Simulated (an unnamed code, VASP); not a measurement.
## AlAg2 (Ag-Al-Ag stack, (100) layers) in two plane-wave programs

Aim: how closely do two programs agree when they are given the same cell, functional and k mesh? The structure shown is the end of the unnamed-code relaxation below. Other levels of theory on this material are compared in a session of their own.

Method: plane waves, with VASP 6.6.1 beside it; PBEsol with D4, in the unnamed code.

## 1. Starting point

The cell holds 3 atoms: 2 Ag and 1 Al. Its edges and angles: a = 2.825 Å, b = 2.825 Å, c = 31.900 Å, α = 90.0°, β = 90.0°, γ = 90.0°. It derives from AlAg2. Vacuum lies along c.

Structure file:

```cif
data_structure
_symmetry_space_group_name_H-M 'P 1'
_symmetry_Int_Tables_number 1
_cell_length_a 2.8249
_cell_length_b 2.8249
_cell_length_c 31.9000
_cell_angle_alpha 90.000
_cell_angle_beta 90.000
_cell_angle_gamma 90.000
_cell_volume 254.56
loop_
_atom_site_label
_atom_site_type_symbol
_atom_site_fract_x
_atom_site_fract_y
_atom_site_fract_z
_atom_site_occupancy
Ag1 Ag 0.00000 0.00000 0.17905 1
Ag2 Ag 0.00000 0.00000 0.29274 1
Al3 Al 0.50000 0.50000 0.23589 1
```

## 2. The unnamed code: relaxation, PBEsol with D4

The unnamed code runs on its PAW soft_1 files.

This run makes the geometry at which the two programs are then compared.

The input, input.yaml:

```yaml
crystal:
  lattice:
    - [2.8546879618, 0.0, 0.0]
    - [0.0, 2.8546879618, 0.0]
    - [0.0, 0.0, 31.9000003]
  atoms:
    - { symbol: Ag, position: [0.0, 0.0, 0.1796597214] }
    - { symbol: Al, position: [0.5, 0.5, 0.2358934147] }
    - { symbol: Ag, position: [0.0, 0.0, 0.292127108] }
  periodic: [true, true, false]
kpoints:
  mp_grid: { grid: [10, 10, 1] }
hamiltonian:
  xc: pbesol
  dispersion: d4
  pseudopotentials: { kind: paw, paw: { folder: soft_1 }, xc_functional: pbe }
scf:
  occupations: { method: methfessel_paxton, width: 0.2 }
output:
  forces: true
  stress: true
  eigenvalues: true
relax:
  adjacent_minimum: "off"
  f_tol: 0.001
  max_steps: 60
  cell: { stress_2d_tol: 0.002 }
```

The run is started by

```console
> dft run input.yaml --threads 4 --pin off --max-ram 12288MiB --backend cpu --events-out ev --progress --plain --runs-dir out
```

Numbers of over 12 decimals in the logs are rounded to 6 here.

Log:

```text
Engine: dft, aarch64-unknown-linux-gnu
Pseudopotentials: kind: paw
Pseudopotential: Ag, paw, valence charge 19, recommended cutoff 420 eV (normal), soft_1/Ag.paw
Pseudopotential: Al, paw, valence charge 3, recommended cutoff 420 eV (normal), soft_1/Al.paw
Functional definition: PBEsol
  exchange = pbesol_x
  correlation = pbesol_c
Crystal: 3 atoms, lattice volume = 259.961 Å³
Basis set: ecut = 420 eV, 5087 PW (Γ), exchange–correlation on 40×40×432 points (8 copies of the dense FFT grid, shifted against one another)
Bands: 25, of which v1, the nominal top of the filled ones, is band 21 counted from 1 (20 counted from 0)
Symmetry: 16 space group operations
Space group: P4/mmm (ITA 123), of the structure as read, at distance tolerance 6.4e-5 Å
k-points: 21 of 100
Non-local potential: Ag, projectors of the file, l = 0: 3, l = 1: 2, l = 2: 2, l = 3: 1
Non-local potential: Al, projectors of the file, l = 0: 2, l = 1: 2, l = 2: 1
PAW form: soft (Blöchl's): semilocal exchange-correlation on the pseudo side does not see the compensation charge
PAW frozen core: Ag, regenerated for the run's functional, and the local potential with it (the file was generated under x = pbe(κ = 0.804, μ = 0.219515), c = pbe(β = 0.066725))
PAW frozen core: Al, regenerated for the run's functional, and the local potential with it (the file was generated under x = pbe(κ = 0.804, μ = 0.219515), c = pbe(β = 0.066725))
PAW one-centre angular grid: Ag, 590 points (default); XC on 64 Gauss nodes
PAW one-centre angular grid: Al, 110 points (default); XC on 64 Gauss nodes
Initial density: superposition of atomic densities (neutral atoms: chi_scale 0, normalization atom)
Initial wavefunctions: pseudopotential atomic-orbital guess
Functional: x = pbesol(κ = 0.804, μ = 0.123457), c = pbesol(β = 0.046)
SCF iter   1: F=—  HF=-15570.482384 eV  |F-HF|=—  |Δ(HF+E_count)|=         —  Δρ=4.04e-2  dr2=7.59e0  ethr=3.10e-3  ⟨swp⟩=13.7  Hψ=3964  notcnv=0
preconditioner: auto → LDOS  [metal: Δε(μ)=0.093 eV  Ē_g=7.698 eV  σ=0.200 eV  W_gap=0.37  n_scr=20 (ndim 8)  ℏωp=11.5 eV  f_vac=0.758  D(μ)=1.83/eV (n_scr^D=10)  β→1.0]
SCF iter   2: F=—  HF=-15569.436306 eV  |F-HF|=—  |Δ(HF+E_count)|=    1.05e0  S|Δr|=    0.00e0  Δρ=3.07e-2  dr2=1.69e0  ethr=3.10e-3  ⟨swp⟩=4.0  Hψ=1588  notcnv=0  defer=4
SCF iter   3: F=—  HF=-15568.938232 eV  |F-HF|=—  |Δ(HF+E_count)|=   4.98e-1  S|Δr|=    0.00e0  Δρ=7.79e-3  dr2=1.82e-1  ethr=3.10e-3  ⟨swp⟩=3.1  Hψ=1422  notcnv=0  defer=5
SCF iter   4: F=—  HF=-15568.903978 eV  |F-HF|=—  |Δ(HF+E_count)|=   3.43e-2  S|Δr|=    0.00e0  Δρ=2.01e-3  dr2=3.29e-2  ethr=4.44e-4  ⟨swp⟩=2.9  Hψ=1232  notcnv=0  defer=5
SCF iter   5: F=—  HF=-15568.899141 eV  |F-HF|=—  |Δ(HF+E_count)|=   4.84e-3  S|Δr|=    0.00e0  Δρ=6.80e-4  dr2=8.93e-4  ethr=8.03e-5  ⟨swp⟩=3.2  Hψ=1054  notcnv=0  defer=5
SCF iter   6: F=—  HF=-15568.899202 eV  |F-HF|=—  |Δ(HF+E_count)|=   6.04e-5  S|Δr|=    0.00e0  Δρ=1.24e-4  dr2=2.94e-5  ethr=2.18e-6  ⟨swp⟩=3.4  Hψ=1117  notcnv=0  defer=5
SCF iter   7: F=—  HF=-15568.899282 eV  |F-HF|=—  |Δ(HF+E_count)|=   8.05e-5  S|Δr|=    0.00e0  Δρ=2.26e-5  dr2=1.80e-6  ethr=7.17e-8  ⟨swp⟩=3.2  Hψ=1184  notcnv=0  defer=5
SCF iter   8: F=—  HF=-15568.899285 eV  |F-HF|=—  |Δ(HF+E_count)|=   3.10e-6  S|Δr|=    0.00e0  Δρ=5.45e-6  dr2=1.52e-7  ethr=4.38e-9  ⟨swp⟩=2.9  Hψ=896  notcnv=0  defer=5
iter 9 did not close the SCF: its close was put off until two iterations running show no level that it waits for move by more than its bar (scf_convergence_deferred on its scf_iter line)
SCF iter   9: F=-15568.899285 eV  HF=-15568.899285 eV  |F-HF|=3.15e-8  |Δ(HF+E_count)|=   3.25e-8  S|Δr|=    0.00e0  Δρ=7.54e-7  dr2=2.53e-9  ethr=2.44e-10  ⟨swp⟩=15.0  Hψ=3390  notcnv=0
iter 10 did not close the SCF: its close was put off until two iterations running show no level that it waits for move by more than its bar (scf_convergence_deferred on its scf_iter line)
SCF iter  10: F=-15568.899285 eV  HF=-15568.899285 eV  |F-HF|=8.57e-10  |Δ(HF+E_count)|=   3.14e-8  S|Δr|=    0.00e0  Δρ=1.51e-7  dr2=7.12e-11  ethr=6.17e-12  ⟨swp⟩=3.6  Hψ=1772  notcnv=0
SCF iter  11: F=-15568.899285 eV  HF=-15568.899285 eV  |F-HF|=6.37e-11  |Δ(HF+E_count)|=  8.62e-10  S|Δr|=    0.00e0  Δρ=2.77e-8  dr2=1.08e-12  ethr=1.00e-12  ⟨swp⟩=2.4  Hψ=1454  notcnv=0
SCF 1 converged in 11 iterations: F = -15568.899285 eV  dr2 = 1.08e-12
  greatest PAW one-centre occupation: 1.001 electrons in one spin orbital (limit 2), on the Ag atom at site 2 (counted from 0), in its partial waves of l = 0
relax step   1: F+E_penalty+E_count = -15568.89928531 eV  Δ(F+E_penalty+E_count) = +0.000e0 eV  max|allowed force component| = 4.958e-2 eV/Å  Δτ_max = 0.0000 Å  P = -1.089 N/m  Ω = 259.961 Å³  fix = [c, alpha, beta]  reactions: c +0.000 N/m  (11 SCF iters, dr2 threshold 1.00e-7 eV, accepted)
[...]
relax step   8: F+E_penalty+E_count = -15568.90423227 eV  Δ(F+E_penalty+E_count) = +8.334e-7 eV  max|allowed force component| = 4.832e-7 eV/Å  Δτ_max = 0.0000 Å  P = -0.000 N/m  Ω = 254.562 Å³  energy of the carried Pulay correction = -8.530e-7 eV  fix = [c, alpha, beta]  reactions: c +0.000 N/m  (6 SCF iters, dr2 threshold 6.31e-12 eV, accepted)
[...]
relax step   9: F+E_penalty+E_count = -15568.90423276 eV  Δ(F+E_penalty+E_count) = -4.964e-7 eV  max|allowed force component| = 1.955e-7 eV/Å  Δτ_max = 0.0000 Å  P = -0.000 N/m  Ω = 254.562 Å³  fix = [c, alpha, beta]  reactions: c +0.000 N/m  stress off target by 2.49e-6 N/m on what of the cell is left free  SCF on the basis re-selected at this cell (its energy is not comparable with the rows above)  (12 SCF iters)
basis re-selected at this cell: Δ(F+E_penalty+E_count) = -4.964e-7 eV, ΔP = +0.000 N/m vs the last step (what re-selecting the basis moved, of the pressure what is left beyond the Pulay correction that the steps carried, after the strain that the cell walked since its last selection, with what the two solves' SCF thresholds leave and, on support functions, any second-order correction that the steps lacked; it is no m [...]
SCF converged after 12 iterations
Stability not checked: this state was not tested for a lower state beside it, because cold or Methfessel-Paxton smearing, or corrected tetrahedra, fill the levels in a way that the test cannot read (fill_not_monotonic; see scf.lower_state_search)
Free energy (F): -15568.904233 eV
Harris-Foulkes:  -15568.904233 eV  (|F-HF|=6.00e-11)
Internal energy: -15568.901524 eV  (E = F + TS)
E sigma→0 (E₀):  -15568.903556 eV
Entropy (-TS):   -0.002709 eV (-0.903 meV/atom)
Fermi energy:    -4.450764 eV
--- Per-component energies (eV) ---
  E_band       = -1347.673877
  E_kinetic    = 958.148498
  E_local      = -118108.687826  (includes V_loc(G=0)·N_el)
  E_nonlocal   = 78.383553
  E_hartree    = 58578.795057
  E_xc         = -353.463546
  E_vxc        = -431.000623  (∫ρ·V_xc dr)
  E_paw        = -8231.593266  (= ΣΔE_a)
  E_vpaw       = -1002.108307  (= ΣTr[D̂ρ^β])
  E_aug_tail   = 0.000706  (compensation charges beyond the density's cutoff)
  E_ewald      = 51509.401231
  E_disp       = -0.550550  (pairwise vdW)
  E_core_change = 0.664619  (= ΣΔE_core)
  E_smearing   = -0.002709  (= −TS)
  E_closure    = -0.000000  (closes the sum)
  Σ components = -15568.904233   (vs F -15568.904233, Δ=0.00e0)
--- Forces (eV/Å), atoms counted from 1 ---
  atom   1  Ag     0.00000000     0.00000000     0.00000020
  atom   2  Al     0.00000000    -0.00000000     0.00000000
  atom   3  Ag     0.00000000     0.00000000    -0.00000020
  max |Σ_I F_I| component: 1.01e-28 eV/Å
--- 2D stress c σ (N/m, compression-positive) ---
       -0.000002       0.000000       0.000000
        0.000000      -0.000002       0.000000
        0.000000       0.000000       0.000000
  P = ½ c Tr σ = -0.0000 N/m
--- Band table (eV; the first three rows and the last of 21) ---
  k-point 0: bands = [... 17 lower, -8.8622, -8.3527, -8.3436, -6.1479, -3.9504, -0.3192 (-0.3285°), -0.0506, 0.6915]
  k-point 1: bands = [... 17 lower, -8.7602, -8.4417, -8.4319, -5.9091, -3.6443, -0.1438 (-0.1524°), 0.1429, 0.8694]
  k-point 2: bands = [... 17 lower, -8.6638, -8.6516, -8.5631, -5.2949, -2.8331, -1.3221, 0.3786, 0.7204]
  k-point 20: bands = [... 17 lower, -7.6409, -4.5464, -4.5464, -2.4377, -2.4259, -1.1323, -1.1323, 1.5475]
  ° read free of the cell's end (the report's vacuum.weakly_bound_levels)
--- Relaxed structure (7 steps of the walk, 7 accepted, 2 SCFs on fresh bases) ---
  F+E_penalty+E_count = -15568.90423276 eV   max|allowed force component| = 1.955e-7 eV/Å   (the final SCF, on the basis selected at the relaxed cell)
  cell:  # Å, volume = 254.5619 Å³
    - [2.824889, 0, 0.0]
    - [0, 2.824889, 0.0]
    - [0.0, 0.0, 31.9000003]
  atoms:
    - { symbol: Ag, position: [0, 0, 0.179048] }
    - { symbol: Al, position: [0.5, 0.5, 0.235893] }
    - { symbol: Ag, position: [0, 0, 0.292739] }
```

Wall time 26 s (4 threads of Arm Neoverse V1, shared host); peak memory 0.57 GiB.

## 3. VASP: single point, PBEsol with D4

The same cell, functional, mesh and smearing now go to VASP, with its own data sets.

Lines of VASP's logs that name or quote its potential files are left out.

The input, INCAR:

```
SYSTEM = AlAg2
PREC = Accurate
ENCUT = 400
EDIFF = 1E-06
NELM = 120
ISMEAR = 1
SIGMA = 0.2
LREAL = .FALSE.
ALGO = Normal
GGA = PS
IVDW = 13
NBANDS = 18
LASPH = .TRUE.
LORBIT = 11
LWAVE = .FALSE.
LCHARG = .FALSE.
ISIF = 2
LDIPOL = .TRUE.
IDIPOL = 3
DIPOL = 0.5 0.5 0.236
LVHAR = .TRUE.
GGA_COMPAT = .FALSE.
NELMDL = -8
KPAR = 2
```

The input, POSCAR:

```
AlAg2
1.0
    2.8248885805      0.0000000000      0.0000000000
    0.0000000000      2.8248885805      0.0000000000
    0.0000000000      0.0000000000     31.9000003000
Ag Al
2 1
Direct
    0.0000000000      0.0000000000      0.1790476521
    0.0000000000      0.0000000000      0.2927391773
    0.5000000000      0.5000000000      0.2358934147
```

The input, KPOINTS:

```
Automatic mesh
0
Gamma
10 10 1
0 0 0
```

The projector-augmented-wave data sets are Ag and Al (PBE family, release 64).

The run is started by

```console
> mpirun -np 2 vasp_std
```

Log:

```text
[banner, memory and clock lines left out]
running    2 mpi-ranks, on    1 nodes
 distrk:  each k-point on    1 cores,    2 groups
 distr:  one band on    1 cores,    1 groups

 POSCAR found type information on POSCAR AgAl
 POSCAR found :  2 types and       3 ions
|                                                                             |
|               ----> ADVICE to this user running VASP <----                  |
|                                                                             |
|     You enforced a specific xc type in the INCAR file but a different       |
|     [... a line on the potential file left out ...]
|     I HOPE YOU KNOW WHAT YOU ARE DOING!                                     |
|                                                                             |

 LDA part: xc-table for (Slater+PW92), standard interpolation
 POSCAR, INCAR and KPOINTS ok, starting setup
 FFT: planning ... GRIDC
 FFT: planning ... GRID_SOFT
 FFT: planning ... GRID
 WAVECAR not read
 entering main loop
       N       E                     dE             d eps       ncg     rms          rms(c)
DAV:   1     0.140918659797E+03    0.14092E+03   -0.78349E+03   780   0.817E+02
DAV:   2    -0.670285261819E+01   -0.14762E+03   -0.14174E+03  1078   0.194E+02
DAV:   3    -0.114581859497E+02   -0.47553E+01   -0.47354E+01   836   0.432E+01
DAV:   4    -0.115170928061E+02   -0.58907E-01   -0.58885E-01  1180   0.499E+00
DAV:   5    -0.115175841979E+02   -0.49139E-03   -0.49128E-03  1012   0.359E-01
DAV:   6    -0.115176075556E+02   -0.23358E-04   -0.23357E-04  1174   0.588E-02
DAV:   7    -0.115176084239E+02   -0.86834E-06   -0.86868E-06  1006   0.762E-03
DAV:   8    -0.115176084933E+02   -0.69356E-07   -0.69151E-07   760   0.175E-03    0.914E+00
DAV:   9    -0.996849522088E+01    0.15491E+01   -0.69991E+00   786   0.262E+01    0.533E+00
DAV:  10    -0.993763345740E+01    0.30862E-01   -0.39506E-01   796   0.489E+00    0.269E+00
DAV:  11    -0.991467802021E+01    0.22955E-01   -0.39304E-02   816   0.127E+00    0.381E-01
DAV:  12    -0.991238133289E+01    0.22967E-02   -0.98059E-03   862   0.974E-01    0.124E-01
DAV:  13    -0.991245255910E+01   -0.71226E-04   -0.60636E-04   850   0.175E-01    0.662E-02
DAV:  14    -0.991251773686E+01   -0.65178E-04   -0.68546E-05   990   0.370E-02    0.298E-02
DAV:  15    -0.991265018673E+01   -0.13245E-03   -0.12718E-04   792   0.389E-02    0.188E-02
DAV:  16    -0.991268998289E+01   -0.39796E-04   -0.51187E-06   822   0.135E-02    0.892E-03
DAV:  17    -0.991274604017E+01   -0.56057E-04   -0.33249E-05   772   0.210E-02    0.119E-02
DAV:  18    -0.991283498841E+01   -0.88948E-04   -0.42911E-06   610   0.724E-03    0.174E-03
DAV:  19    -0.991288834167E+01   -0.53353E-04   -0.25674E-06   596   0.524E-03    0.261E-03
DAV:  20    -0.991291739385E+01   -0.29052E-04   -0.15123E-06   594   0.276E-03    0.113E-03
DAV:  21    -0.991292355853E+01   -0.61647E-05   -0.80095E-08   582   0.101E-03    0.264E-04
DAV:  22    -0.991292641460E+01   -0.28561E-05   -0.51768E-08   546   0.574E-04    0.233E-04
DAV:  23    -0.991292702106E+01   -0.60645E-06   -0.67275E-09   562   0.273E-04
   1 F= -.10463523E+02 E0= -.10462592E+02  d E =-.279184E-02
```

Parts of OUTCAR (step 3):

```text
ion  position               nearest neighbor table
   1  0.000  0.000  0.179-   3 2.70   3 2.70   3 2.70   3 2.70
   2  0.000  0.000  0.293-   3 2.70   3 2.70   3 2.70   3 2.70
   3  0.500  0.500  0.236-   1 2.70   2 2.70   1 2.70   2 2.70   1 2.70   2 2.70   1 2.70   2 2.70

  LATTYP: Found a simple tetragonal cell.
 ALAT       =     2.8248885805
 C/A-ratio  =    11.2924808859

 Subroutine GETGRP returns: Found 16 space group operations
 (whereof  8 operations were pure point group operations)

The static configuration has the point symmetry C_4v.
 The point group associated with its full space group is D_4h.

 Found     21 irreducible k-points:

   k-points           NKPTS =     21   k-points in BZ     NKDIM =     21   number of bands    NBANDS=     18

   dimension x,y,z NGX =    18 NGY =   18 NGZ =  210
   dimension x,y,z NGXF=    36 NGYF=   36 NGZF=  420

   ENCUT  =  400.0 eV  29.40 Ry    5.42 a.u.   4.61  4.61 52.02*2*pi/ulx,y,z

   NELECT =      25.0000    total number of electrons

 k-points in reciprocal lattice and weights: Automatic mesh
   0.00000000  0.00000000  0.00000000       0.010
   0.10000000  0.00000000  0.00000000       0.040
   0.20000000  0.00000000  0.00000000       0.040
   0.30000000  0.00000000  0.00000000       0.040
   0.40000000  0.00000000  0.00000000       0.040
   0.50000000  0.00000000  0.00000000       0.020
   0.10000000  0.10000000  0.00000000       0.040
   0.20000000  0.10000000  0.00000000       0.080
   0.30000000  0.10000000  0.00000000       0.080
[...]
0.50000000  0.40000000  0.00000000       0.040
   0.50000000  0.50000000  0.00000000       0.010

 dipolmoment           0.000000      0.000000     -0.000001 electrons x Angstroem

 average (electrostatic) potential at core
       1 -81.5341       2 -81.5341       3 -82.4252

 E-fermi :  -1.8541

 k-point     1 :       0.0000    0.0000    0.0000
  band No.  band energies     occupation
    ...
      9      -6.3013      2.00000
     10      -6.2824      2.00000
     11      -5.7855      2.00000
     12      -5.7765      2.00000
     13      -3.5474      2.00000
     14      -1.3494     -0.00208
     15       2.2541      0.00000
     16       2.4955      0.00000
     17       2.6811      0.00000
     18       3.1244      0.00000

 k-point     2 :       0.1000    0.0000    0.0000
  band No.  band energies     occupation
    ...
      9      -6.2888      2.00000
     10      -6.1807      2.00000
     11      -5.8740      2.00000
     12      -5.8644      2.00000
     13      -3.3093      2.00000
     14      -1.0441     -0.00000
     15       2.4310      0.00000
     16       2.6881      0.00000
     17       2.8665      0.00000
     18       3.3159      0.00000

 k-point     3 :       0.2000    0.0000    0.0000
  band No.  band energies     occupation
    ...
      9      -6.2591      2.00000
     10      -6.0949      2.00000
     11      -6.0828      2.00000
     12      -5.9797      2.00000
     13      -2.6952      2.00000
     14      -0.2339     -0.00000
     15       1.2771     -0.00000
     16       2.9575      0.00000
     17       3.2634      0.00000
     18       3.4228      0.00000

  DFT-D4 for vdW energy calculation

  Edisp (eV):   -0.55060

  Total      -0.10107    -0.10107    -0.08216     0.00000     0.00000     0.00000
  in kB      -0.63614    -0.63614    -0.51707     0.00000     0.00000     0.00000
  external pressure =       -0.60 kB  Pullay stress =        0.00 kB

  energy-cutoff  :      400.00
  volume of cell :      254.56
      direct lattice vectors                 reciprocal lattice vectors
     2.824888581  0.000000000  0.000000000     0.353996263  0.000000000  0.000000000
     0.000000000  2.824888581  0.000000000     0.000000000  0.353996263  0.000000000
     0.000000000  0.000000000 31.900000300     0.000000000  0.000000000  0.031347962

 POSITION                                       TOTAL-FORCE (eV/Angst)
 -----------------------------------------------------------------------------------
      0.00000      0.00000      5.71162         0.000000      0.000000      0.000358
      0.00000      0.00000      9.33838         0.000000     -0.000000     -0.000358
      1.41244      1.41244      7.52500         0.000000      0.000000     -0.000000
 -----------------------------------------------------------------------------------
    total drift:                                0.000000      0.000000     -0.000077

  FREE ENERGIE OF THE ION-ELECTRON SYSTEM (eV)
  ---------------------------------------------------
  free  energy   TOTEN  =       -10.4635230994 eV

  energy  without entropy=      -10.4607312585  energy(sigma->0) =      -10.46259249

 vacuum level on the upper side and lower side of the slab         2.587         2.587

 total charge
# of ion       s       p       d       tot
------------------------------------------
    1        0.464   0.338   9.124   9.927
    2        0.464   0.338   9.124   9.927
    3        0.401   0.370   0.000   0.771
--------------------------------------------------
tot          1.330   1.046  18.248  20.625

[... 3 further parts left out ...]
```

The run ends at a pressure of -0.06 GPa, with forces up to 3.6e-4 eV/Å.

## 4. Differences

Known differences besides the potentials themselves: the unnamed code cuts the interaction across the vacuum, VASP repeats the sheet with a dipole correction (LDIPOL); the data sets hold 41 valence electrons in the unnamed code (on its PAW soft_1 files) and 25 in VASP; the cutoff is 420 eV in the unnamed code and 400 eV in VASP; the unnamed code makes its cores anew for this functional, VASP keeps those of its PBE data sets. Total energies have different zeros and are not compared.

Where the cell holds vacuum, a pressure given here is an average over it and none of the material.

## 5. Outcome

```json
{
 "r.m.s. force difference (single point, PBEsol with D4)": "0.17 meV/Å"
}
```

The r.m.s. force difference is 0.17 meV/Å (single point, PBEsol with D4), within the 12 meV/Å picked in this series as the mark of a large difference. The data sets hold unlike numbers of valence electrons (41 in the unnamed code and 25 in VASP), so part of the differences may come from the potentials. 6 further pairs of this series are not shown here. How closely two codes agree says nothing of how well the functional describes the real material.

[Lines on the potential files, build, host, timing and source positions are cut from VASP's logs without a mark.]

[Logs are printed without paths, hosts, clocks, repeated set-up lines and the standing remarks that a program may print on its own settings, such as how far it seeks lower states.]

[Hosts, paths, dates, database ids (printed as entryN), source tags and the programs' standing remarks are cut or masked in the printed files.]
